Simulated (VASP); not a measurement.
# Cu2O (Pn-3m) in VASP: notebook

Cu2O is run at these levels: PBE; tasks: G0W0 quasiparticle levels.

Program: VASP 6.6.1. These are calculated values, not measurements. Logs are shortened: lines on timing, memory, paths and dates and some standing lists are left out, and cuts for length are marked.

### 1 The cell of the first run

It takes space group Pn-3m (No. 224, cubic). Conventional cell: a = 4.270 Å, b = 4.270 Å, c = 4.270 Å, α = 90.00°, β = 90.00°, γ = 90.00°. Cu (site symmetry -3m) has 2 O at 1.85 Å within 2.5 Å. O (site symmetry -43m) has 4 Cu at 1.85 Å within 2.5 Å.

### 2 G0W0 quasiparticle levels, PBE

The input, POSCAR:

```
Cu2O
1.0
    4.2700000000      0.0000000000      0.0000000000
    0.0000000000      4.2700000000      0.0000000000
    0.0000000000      0.0000000000      4.2700000000
Cu O
4 2
Direct
    0.2500000000      0.2500000000      0.2500000000
    0.2500000000      0.7500000000      0.7500000000
    0.7500000000      0.2500000000      0.7500000000
    0.7500000000      0.7500000000      0.2500000000
    0.0000000000      0.0000000000      0.0000000000
    0.5000000000      0.5000000000      0.5000000000
```

The input, INCAR.step1:

```
PREC     = Accurate       # precision mode
ENCUT    = 500            # plane-wave cutoff, eV
EDIFF    = 1E-8           # SCF threshold, eV
ISMEAR   = 0              # smearing method
SIGMA    = 0.01           # smearing width, eV
LREAL    = F              # projectors in reciprocal space
LASPH    = T              # aspherical terms in the spheres
NELM     = 60             # most SCF steps
ALGO     = Normal         # electronic algorithm
LWAVE    = T              # write WAVECAR
LCHARG   = F              # write CHGCAR
GGA      = PE             # functional
```

The input, INCAR.step2:

```
PREC     = Accurate       # precision mode
ENCUT    = 500            # plane-wave cutoff, eV
EDIFF    = 1E-8           # SCF threshold, eV
ISMEAR   = 0              # smearing method
SIGMA    = 0.01           # smearing width, eV
LREAL    = F              # projectors in reciprocal space
LASPH    = T              # aspherical terms in the spheres
NELM     = 1              # most SCF steps
ALGO     = Exact          # electronic algorithm
LWAVE    = T              # write WAVECAR
LCHARG   = F              # write CHGCAR
GGA      = PE             # functional
NBANDS   = 768            # bands
LOPTICS  = T              # frequency-dependent dielectric function
ISTART   = 1
```

The input, INCAR.step3:

```
PREC     = Accurate       # precision mode
ENCUT    = 500            # plane-wave cutoff, eV
EDIFF    = 1E-8           # SCF threshold, eV
ISMEAR   = 0              # smearing method
SIGMA    = 0.01           # smearing width, eV
LREAL    = F              # projectors in reciprocal space
LASPH    = T              # aspherical terms in the spheres
ALGO     = EVGW0          # electronic algorithm
LWAVE    = F              # write WAVECAR
LCHARG   = F              # write CHGCAR
GGA      = PE             # functional
NELMGW   = 1            
NBANDS   = 768            # bands
ENCUTGW  = 180.0          # cutoff of the response function
NOMEGA   = 48             # frequency points
PRECFOCK = Fast         
ISTART   = 1            
NBANDSGW = 36
```

The input, KPOINTS:

```
Automatic mesh
0
Gamma
  2 2 2
```

Potentials or basis: VASP PAW PBE potentials, release 64 (Cu_GW, O_GW).

Run with:

```bash
> cat potpaw_PBE.64/Cu_GW/POTCAR potpaw_PBE.64/O_GW/POTCAR > POTCAR
> cp INCAR.step1 INCAR
> mpirun -np 1 vasp_std > vasp.out
> cp INCAR.step2 INCAR
> mpirun -np 1 vasp_std > vasp.out
> cp INCAR.step3 INCAR
> mpirun -np 1 vasp_std > vasp.out
```

OUTCAR:

```text
PREC = Accurate
   ENCUT = 500
   EDIFF = 1E-8
   ISMEAR = 0
   LREAL = F
   LASPH = T
   GGA = PE
   NELMGW = 1
   ENCUTGW = 180.0
   PRECFOCK = Fast
   ISTART = 1

 ion  position               nearest neighbor table
   1  0.250  0.250  0.250-   5 1.85   6 1.85
   2  0.250  0.750  0.750-   5 1.85   6 1.85
   3  0.750  0.250  0.750-   5 1.85   6 1.85
   4  0.750  0.750  0.250-   5 1.85   6 1.85
   5  0.000  0.000  0.000-   1 1.85   2 1.85   3 1.85   4 1.85
   6  0.500  0.500  0.500-   1 1.85   2 1.85   3 1.85   4 1.85

  LATTYP: Found a simple cubic cell.
 ALAT       =     4.2700000000

  Lattice vectors:

 A1 = (   4.2700000000,   0.0000000000,   0.0000000000)
 A2 = (   0.0000000000,   4.2700000000,   0.0000000000)
 A3 = (   0.0000000000,   0.0000000000,   4.2700000000)

Analysis of symmetry for initial positions (statically):
=====================================================================
 Subroutine PRICEL returns:
 Original cell was already a primitive cell.

 Routine SETGRP: Setting up the symmetry group for a
 simple cubic supercell.

 Subroutine GETGRP returns: Found 48 space group operations
 (whereof 24 operations were pure point group operations)
 out of a pool of 48 trial point group operations.

The static configuration has the point symmetry T_d .
 The point group associated with its full space group is O_h .

Analysis of symmetry for dynamics (positions and initial velocities):
=====================================================================
 Subroutine PRICEL returns:
 Original cell was already a primitive cell.

 Routine SETGRP: Setting up the symmetry group for a
 simple cubic supercell.

 Subroutine GETGRP returns: Found 48 space group operations
 (whereof 24 operations were pure point group operations)
 out of a pool of 48 trial point group operations.

The dynamic configuration has the point symmetry T_d .
 The point group associated with its full space group is O_h .

 Subroutine INISYM returns: Found 48 space group operations
 (whereof 24 operations are pure point group operations),
 and found     1 'primitive' translations

----------------------------------------------------------------------------------------

                                     Primitive cell

  volume of cell :      77.8545

  direct lattice vectors                    reciprocal lattice vectors
     4.270000000  0.000000000  0.000000000     0.234192037  0.000000000  0.000000000
     0.000000000  4.270000000  0.000000000     0.000000000  0.234192037  0.000000000
     0.000000000  0.000000000  4.270000000     0.000000000  0.000000000  0.234192037

  length of vectors
     4.270000000  4.270000000  4.270000000     0.234192037  0.234192037  0.234192037

  position of ions in fractional coordinates (direct lattice)
     0.250000000  0.250000000  0.250000000
     0.250000000  0.750000000  0.750000000
     0.750000000  0.250000000  0.750000000
     0.750000000  0.750000000  0.250000000
     0.000000000  0.000000000  0.000000000
     0.500000000  0.500000000  0.500000000

  ion indices of the primitive-cell ions
   primitive index   ion index
                 1           1
                 2           2
                 3           3
                 4           4
                 5           5
                 6           6

----------------------------------------------------------------------------------------

 KPOINTS: Automatic mesh

Automatic generation of k-mesh.
 Grid dimensions read from file:
 generate k-points for:    2    2    2

 Generating k-lattice:

  Cartesian coordinates                     Fractional coordinates (reciprocal lattice)
     0.117096019  0.000000000  0.000000000     0.500000000  0.000000000  0.000000000
     0.000000000  0.117096019  0.000000000     0.000000000  0.500000000  0.000000000
     0.000000000  0.000000000  0.117096019     0.000000000  0.000000000  0.500000000

  Length of vectors
     0.117096019  0.117096019  0.117096019

  Shift w.r.t. Gamma in fractional coordinates (k-lattice)
     0.000000000  0.000000000  0.000000000

 Subroutine IBZKPT returns following result:
 ===========================================

 Found      4 irreducible k-points:

 Following reciprocal coordinates:
            Coordinates               Weight
  0.000000  0.000000  0.000000      1.000000
  0.500000  0.000000  0.000000      3.000000
  0.500000  0.500000  0.000000      3.000000
  0.500000  0.500000  0.500000      1.000000
   k-points           NKPTS =      4   k-points in BZ     NKDIM =      8   number of bands    NBANDS=    768
   number of dos      NEDOS =    301   number of ions     NIONS =      6
   total plane-waves  NPLWV =  32768
   dimension x,y,z NGX =    32 NGY =   32 NGZ =   32
   dimension x,y,z NGXF=    64 NGYF=   64 NGZF=   64
   ions per type =               4   2
   NGX,Y,Z   is equivalent  to a cutoff of  12.46, 12.46, 12.46 a.u.
   NGXF,Y,Z  is equivalent  to a cutoff of  24.92, 24.92, 24.92 a.u.
 SYSTEM =  unknown system
   PREC   = accura    normal or accurate (medium, high low for compatibility)
   ISTART =      1    job   : 0-new  1-cont  2-samecut
   ICHARG =      0    charge: 1-file 2-atom 10-const
   ISPIN  =      1    spin polarized calculation?
   LNONCOLLINEAR =      F non collinear calculations
   LSORBIT =      F    spin-orbit coupling
   LASPH  =      T    aspherical Exc in radial PAW
   ENCUT  =  500.0 eV  36.75 Ry    6.06 a.u.   7.79  7.79  7.79*2*pi/ulx,y,z
   NELM   =     60;   NELMIN=  2; NELMDL=  0     # of ELM steps
   EDIFF  = 0.1E-07   stopping-criterion for ELM
   LREAL  =      F    real-space projection
   EDIFFG = 0.1E-06   stopping-criterion for IOM
   NSW    =      0    number of steps for IOM
   IBRION =     -1    ionic relax: 0-MD 1-quasi-New 2-CG
   NFREE  =      0    steps in history (QN), initial steepest desc. (CG)
   ISIF   =      0    stress and relaxation
   ISYM   =      3    0-nonsym 1-usesym 2-fastsym
   POTIM  = 0.5000    time-step for ionic-motion
   TEBEG  =    0.0;   TEEND  =   0.0 temperature during run
   PSTRESS=    0.0 pullay stress
   NELECT =      56.0000    total number of electrons
   NUPDOWN=      -1.0000    fix difference up-down
   EMIN   =  10.00;   EMAX   =-10.00  energy-range for DOS
   EFERMI =   0.00;   METHOD = LEGACY
   ISMEAR =     0;   SIGMA  =   0.01  broadening in eV -4-tet -1-fermi 0-gaus
   EFERMI_NEDOS =   21; number of points for ismear=-14 and -15
   IALGO  =     38    algorithm
   IMIX   =      4    mixing-type and parameters
     AMIX     =   0.40;   BMIX     =  1.00
     AMIX_MAG =   1.60;   BMIX_MAG =  1.00
  volume/ion in A,a.u.               =      12.98        87.56
  Fermi-wavevector in a.u.,A,eV,Ry     =   1.466818  2.771885 29.273693  2.151556
  Thomas-Fermi vector in A             =   2.582510
   LORBIT       =      0    0 simple, 1 ext, 2 COOP (PROOUT), +10 PAW based schemes
   GGA     = PE    functional components
   LHFCALC =     T    Hartree Fock is set to
   PRECFOCK=fast      Normal, Fast or Accurate (Low or Medium for compatibility)
   ENCUT4O =  -1.0   cutoff for four orbital integrals eV
   NKREDX  =     1    reduce k-point grid by
   NKREDY  =     1    reduce k-point grid by
   NKREDZ  =     1    reduce k-point grid by
   AEXX    =    1.0000 exact exchange contribution
   HFSCREEN=    0.0000 screening length (either q_TF or 0.3 A-1)
   HFSCREENC=   0.0000 screening length for correlation (either q_TF or 0.3 A-1)
   ENCUTFOCK=  -1.0 apply spherical cutoff to Coloumb kernel
   IVDW    =     0    specifies the selected vdW correction
   LEPSILON=     F    determine dielectric tensor
   LRPA    =     F    only Hartree local field effects (RPA)
   LRPAFORCE           =     F    calculate RPA forces
   ENCUTGW             = 180.0    cutoff for response function in eV
   ENCUTGWSOFT         = 144.0    soft cutoff for Coulomb kernel in GW response function in eV
   ENCUTLF             =  -1.0    cutoff for local field effects
   NELMGW              =     1    number of iterations in solving QP/BSE equation
   NELMHF              =     1    number of iterations in the inner HF iteration
   NKREDLFX            =     1    NKREDLFY  =   1   NKREDLFZ  =   1
 non-spin polarized calculation
 Gauss-broadening in eV      SIGMA  =   0.01
  energy-cutoff  :      500.00
  volume of cell :       77.85
 maximum number of plane-waves:      2000
 NGX is ok and might be reduce to    32
  NGX = 18; NGY = 18; NGZ = 18
   NGX = 15   NGY = 15   NGZ = 15
 maximum number of plane-waves:       437

 QP shifts <psi_nk| G(iteration)W_0 |psi_nk>: iteration 1
 for sc-GW calculations column KS-energies equals QP-energies in previous step
 and V_xc(KS)=  KS-energies - (<T + V_ion + V_H > + <T+V_H+V_ion>^1  + <V_x>^1)

 k-point   1 :       0.0000    0.0000    0.0000
  band No.  KS-energies  QP-energies   sigma(KS)   V_xc(KS)     V^pw_x(r,r')   Z            occupation Imag(sigma)

      1     -16.6829     -17.7109     -20.9820     -19.2584     -30.8141       0.5965       2.0000       0.9521
      2     -15.9523     -17.0930     -21.6954     -19.8875     -31.2945       0.6310       2.0000       0.8562
      3      -3.7835      -4.1413     -17.9434     -17.3859     -24.6520       0.6418       2.0000       0.5877
      4      -3.7835      -4.1413     -17.9434     -17.3859     -24.6520       0.6418       2.0000       0.5877
      5      -3.7835      -4.1413     -17.9434     -17.3859     -24.6520       0.6418       2.0000       0.5877
      6      -1.4659      -1.9740     -12.6594     -11.9054     -17.5707       0.6739       2.0000       0.5301
[... 28 lines left out ...]
     35      12.6215      12.4048      -9.5671      -9.2693      -3.3033       0.7277       0.0000      -0.5603
     36      12.6215      12.4048      -9.5671      -9.2693      -3.3033       0.7277       0.0000      -0.5603

 k-point   2 :       0.5000    0.0000    0.0000
  band No.  KS-energies  QP-energies   sigma(KS)   V_xc(KS)     V^pw_x(r,r')   Z            occupation Imag(sigma)

      1     -16.3147     -17.4043     -21.3608     -19.5854     -31.0735       0.6137       2.0000       0.8993
      2     -16.3147     -17.4043     -21.3608     -19.5854     -31.0735       0.6137       2.0000       0.8993
      3      -3.1671      -3.4742     -18.7068     -18.2368     -25.1685       0.6533       2.0000       0.4739
      4      -3.1671      -3.4742     -18.7068     -18.2368     -25.1685       0.6533       2.0000       0.4739
      5      -3.1280      -3.5873     -17.2143     -16.5211     -22.7521       0.6627       2.0000       0.3488
      6      -3.1280      -3.5873     -17.2143     -16.5211     -22.7521       0.6627       2.0000       0.3488
[... 28 lines left out ...]
     35      11.0247      10.9532     -11.1119     -11.0140      -5.9801       0.7314       0.0000      -0.4381
     36      11.0247      10.9532     -11.1119     -11.0140      -5.9801       0.7314       0.0000      -0.4381

 k-point   3 :       0.5000    0.5000    0.0000
  band No.  KS-energies  QP-energies   sigma(KS)   V_xc(KS)     V^pw_x(r,r')   Z            occupation Imag(sigma)

      1     -16.2925     -17.3947     -21.4126     -19.6332     -31.1267       0.6194       2.0000       0.9014
      2     -16.2925     -17.3947     -21.4126     -19.6332     -31.1267       0.6194       2.0000       0.9014
      3      -3.9150      -4.3090     -16.8847     -16.2720     -22.6963       0.6432       2.0000       0.4383
      4      -3.9150      -4.3090     -16.8847     -16.2720     -22.6963       0.6432       2.0000       0.4383
      5      -2.7364      -3.1330     -18.6174     -18.0181     -24.9548       0.6619       2.0000       0.4166
      6      -2.7364      -3.1330     -18.6174     -18.0181     -24.9548       0.6619       2.0000       0.4166
[... 28 lines left out ...]
     35      11.6706      11.6233     -11.1290     -11.0642      -5.6109       0.7293       0.0000      -0.5436
     36      11.6706      11.6233     -11.1290     -11.0642      -5.6109       0.7293       0.0000      -0.5436

 k-point   4 :       0.5000    0.5000    0.5000
  band No.  KS-energies  QP-energies   sigma(KS)   V_xc(KS)     V^pw_x(r,r')   Z            occupation Imag(sigma)

      1     -16.5045     -17.5464     -21.3148     -19.5802     -31.1497       0.6007       2.0000       0.9099
      2     -16.0295     -17.1549     -21.5872     -19.7707     -31.1914       0.6195       2.0000       0.8603
      3      -3.6888      -4.0398     -17.8740     -17.3318     -24.3277       0.6473       2.0000       0.5314
      4      -3.6888      -4.0398     -17.8740     -17.3318     -24.3277       0.6473       2.0000       0.5314
      5      -3.6888      -4.0398     -17.8740     -17.3318     -24.3277       0.6473       2.0000       0.5314
      6      -2.2364      -2.7902     -17.4402     -16.6302     -22.3168       0.6838       2.0000       0.1856
[... 28 lines left out ...]
     35      10.4328      10.3484     -10.1536     -10.0424      -4.6029       0.7587       0.0000      -0.3729
     36      11.0022      11.3771     -12.2810     -12.7791      -5.8296       0.7527       0.0000      -0.5040
```

Wall time 4.8 min (1 thread of Intel Xeon 6975P-C (Granite Rapids), shared host); peak memory 0.9 GiB.

Results:

```yaml
Quasiparticle_gap: 1.26 eV
Least_direct_quasiparticle_gap: 1.26 eV
Band_gap_of_the_starting_levels_on_the_mesh: 0.52 eV
Least_direct_gap_of_the_starting_levels_on_the_mesh: 0.52 eV
```

Caveat: the k points lie up to 0.74 Å⁻¹ apart; screening cutoff and mesh are small and nothing is extrapolated, so the quasiparticle values aren't converged.

(Continued in part 2 of 2.)

Checking the settings:

There is a warning in the output of one of the VASP runs behind these results (Cu2O, GW on PBE, 2×2×2 mesh):

```
Automatic setting of frequency mesh for GW failed. Frequency mesh
properly not suitable for determining QP energies. Consider
increasing number of kpoints.
```

The frequency grid, with NOMEGA = 48 and OMEGAMAX left to VASP, is too coarse for a Kohn–Sham gap of 0.52 eV. The warning speaks of k-points, but it appears when OMEGAMAX/NOMEGA is more than about half the Kohn–Sham gap, and a denser frequency grid ends it on the same k mesh.

The run was repeated with these lines in the INCAR, and nothing else changed:

```
NOMEGA = 128
OMEGAMAX = 30
```

The warning no longer appears. A third run, with NOMEGA = 224, tests whether that is enough.

|  | first run | second run | third run |
| --- | --- | --- | --- |
| quasiparticle gap (eV) | 1.26 | 1.22 | 1.20 |

The gap is not yet settled: the two finer grids differ by 0.02 eV. VASP's default broadening (CSHIFT) shrinks with the grid's spacing, so finer grids also sharpen the poles, and the three values, 1.20 to 1.26 eV, show the uncertainty from this source. The k mesh, the bands and the response cutoff are unchanged, so this says nothing about their convergence.

All runs used VASP 6.6.1, the later ones in a build with local bug fixes that don't change this comparison. The second took 7.0 min on one core of an Intel Xeon 6975P-C, on a shared host.
